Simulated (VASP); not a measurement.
The system is Sn.

```
Sn
1.0
     0.00000    3.23334    3.23334
     3.23334    0.00000    3.23334
     3.23334    3.23334    0.00000
Sn
2
Direct
  0.00000 0.00000 0.00000
  0.25000 0.25000 0.25000
```

This isn't the form of Sn at room conditions, which is tetragonal (white tin).

| Quantity | Value |
| --- | --- |
| Program | VASP 6.6.1 |
| Task | relaxation of cell and atoms |
| Functional | PBE |
| Potentials or basis | VASP PAW PBE potentials, recommended |
| Cutoff | 200 eV |
| k mesh | 8 × 8 × 8 |
| Occupations | gaussian, width 0.02 eV |
| Spin | no spin polarisation |

At the start: pressure -11.6 GPa; volume 33.80 Å³/atom.

Q: How do energy, volume and symmetry change on relaxing?

A: After 19 steps the energy has fallen by 91.7 meV/atom and the volume is 31.26 Å³/atom (-7.5 %); space group Fd-3m (No. 227).

The path:
```
step  energy change (eV)  largest force (eV/Å)  pressure (GPa)  volume (Å³)
   1              0.0000                0.0000          -11.56        67.61
   2              1.9893                0.0000           49.99        46.44
   3             -0.1831                0.0000           -0.47        62.73
   4             -0.1834                0.0000            0.05        62.51
   5             -0.1833                0.0000           -0.18        62.61
   6             -0.1833                0.0000           -0.17        62.60
   7             -0.1833                0.0000           -0.14        62.59
   8             -0.1833                0.0000           -0.15        62.59
   9             -0.1833                0.0000           -0.15        62.59
  10             -0.1833                0.0000           -0.15        62.59
  11             -0.1833                0.0000           -0.14        62.59
  12             -0.1833                0.0000           -0.12        62.59
  13             -0.1833                0.0000           -0.12        62.58
  14             -0.1834                0.0000           -0.09        62.57
  15             -0.1834                0.0000           -0.03        62.55
  16             -0.1834                0.0000            0.05        62.50
  17             -0.1834                0.0000           -0.02        62.53
  18             -0.1834                0.0000            0.03        62.52
  19             -0.1834                0.0000            0.00        62.53
```

Final structure:
```cif
data_structure
_symmetry_space_group_name_H-M 'P 1'
_symmetry_Int_Tables_number 1
_cell_length_a 4.4551
_cell_length_b 4.4551
_cell_length_c 4.4551
_cell_angle_alpha 60.000
_cell_angle_beta 60.000
_cell_angle_gamma 60.000
_cell_volume 62.53
loop_
_atom_site_label
_atom_site_type_symbol
_atom_site_fract_x
_atom_site_fract_y
_atom_site_fract_z
_atom_site_occupancy
Sn1 Sn 0.00000 0.00000 0.00000 1
Sn2 Sn 0.25000 0.25000 0.25000 1
```

The PBE cell relaxation behind this (2 atoms in its input) needed 3.8 min (wall time) on one MPI rank of AMD EPYC 7R43 (Zen 3). Launch command: `mpirun -np 1 vasp_std > vasp.out`. The host was shared with other jobs, which can slow a run.

Refining the calculation:

There is a fault in the input of the VASP run above. ENCUT = 200 eV lies below the default cutoff (ENMAX) of the Sn_d potential. An incomplete basis shows most in the stress, where it acts as a false pressure (Pulay stress), and so also in a relaxed cell. The usual choice for stresses is about 1.3 times the largest ENMAX.

The run was repeated with this line in the INCAR, and nothing else changed:

```
ENCUT = 320
```

|  | first run | second run |
| --- | --- | --- |
| relaxed volume per atom (Å³) | 31.26 | 36.44 |
| relaxed length of the first cell vector (Å) | 4.455 | 4.688 |

With the change the relaxed volume per atom grows by 5.18 Å³ (17 %). As far as this setting goes, the second run's values are the better ones. The other settings and the input cell are as before, and weren't tested.

Both runs used VASP 6.6.1, the later one in a build with local bug fixes that don't change this comparison. The second took 25 s on one core of an Intel Xeon 6975P-C, on a shared host.
